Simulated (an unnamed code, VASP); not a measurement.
YHfF3 in VASP and in the unnamed code

```
Y Hf F
1.0
     4.03821    0.00000    0.00000
     0.00000    4.03821    0.00000
     0.00000    0.00000    4.03821
Y Hf F
1 1 3
Direct
  0.50000 0.50000 0.50000
  0.00000 0.00000 0.00000
  0.50000 0.00000 0.00000
  0.00000 0.50000 0.00000
  0.00000 0.00000 0.50000
```

Alike in both runs: task relaxation of cell and atoms; functional PBE; k mesh 4 × 4 × 4; occupations gaussian, width 0.1 eV; no spin polarisation.

|  | VASP | unnamed code |
| --- | --- | --- |
| version | VASP 6.6.1 | unnamed code |
| potentials or method | VASP PAW PBE potentials, release 64 (Y_sv, Hf_pv, F) | scalar-relativistic, plane waves, PAW |
| plane-wave cutoff (eV) | 600 | 420 |
| valence electrons in the cell | 42 | 58 |

```csv
,VASP,unnamed code,unnamed code less VASP
"gap on the k mesh at the Fermi level, each at its own relaxed structure (eV)",none,none,-
relaxed volume (Å³/atom),17.09,17.44,+0.357
relaxed cell length with the largest relative difference (Å),4.404,4.435,+0.0305
energy change over the relaxation (meV/atom),-311,-353,-41.4
```

A gap of «none» marks a metal or a gap that the smearing closes. The two sets of potentials don't hold the same shells in valence.

Caveats: the k mesh is coarse (spacing up to 0.39 Å⁻¹), so the values aren't converged; the volume moved by over 15 % (VASP); the bands computed are all filled at some k points, so no gap is given. The runs have no spin-orbit coupling, so splittings on Hf are missing.

Cost of the runs:

|  | VASP | unnamed code |
| --- | --- | --- |
| wall time | not given | 9.5 s |
| run on | 1 core | 1 thread |
| processor | Intel Xeon 6975P-C (Granite Rapids) | Intel Xeon 6975P-C (Granite Rapids) |
| launch command | `mpirun -np 1 vasp_std > vasp.out` | `dft run input.yaml --threads 1 --pin off --max-ram 2048MiB --backend cpu --events-out ev --progress --plain --runs-dir out` |

Each run was timed once on a shared host, so it is rough. The unnamed code's time covers its whole relaxation, of 8 steps. The unnamed code was a development build.

A closer look at the VASP input:

The output of the VASP run above holds a warning:

```
Your highest band is occupied at some k-points! Unless you are
performing a calculation for an insulator or semiconductor, without
unoccupied bands, you have included TOO FEW BANDS!! Please increase
the parameter NBANDS in file INCAR to ensure that the highest band
is unoccupied at all k-points. It is always recommended to include
a few unoccupied bands to accelerate the convergence of
molecular-dynamics runs (even for insulators or semiconductors),
since the presence of unoccupied bands improves wavefunction
prediction and helps to suppress 'band-crossings'.
```

With 25 bands the highest one wasn't always empty. A run without an empty band can't tell whether further states should be occupied, and if they should, its results are off.

The run was repeated with this line in the INCAR, all else as before:

```
NBANDS = 35
```

The warning no longer appears.

|  | first run | second run |
| --- | --- | --- |
| relaxed volume per atom (Å³) | 17.09 | 17.09 |
| relaxed length of the first cell vector (Å) | 4.404 | 4.404 |

Here the values hardly move, which could only be known by checking.

Both runs used VASP 6.6.1, the later one in a build with local bug fixes.
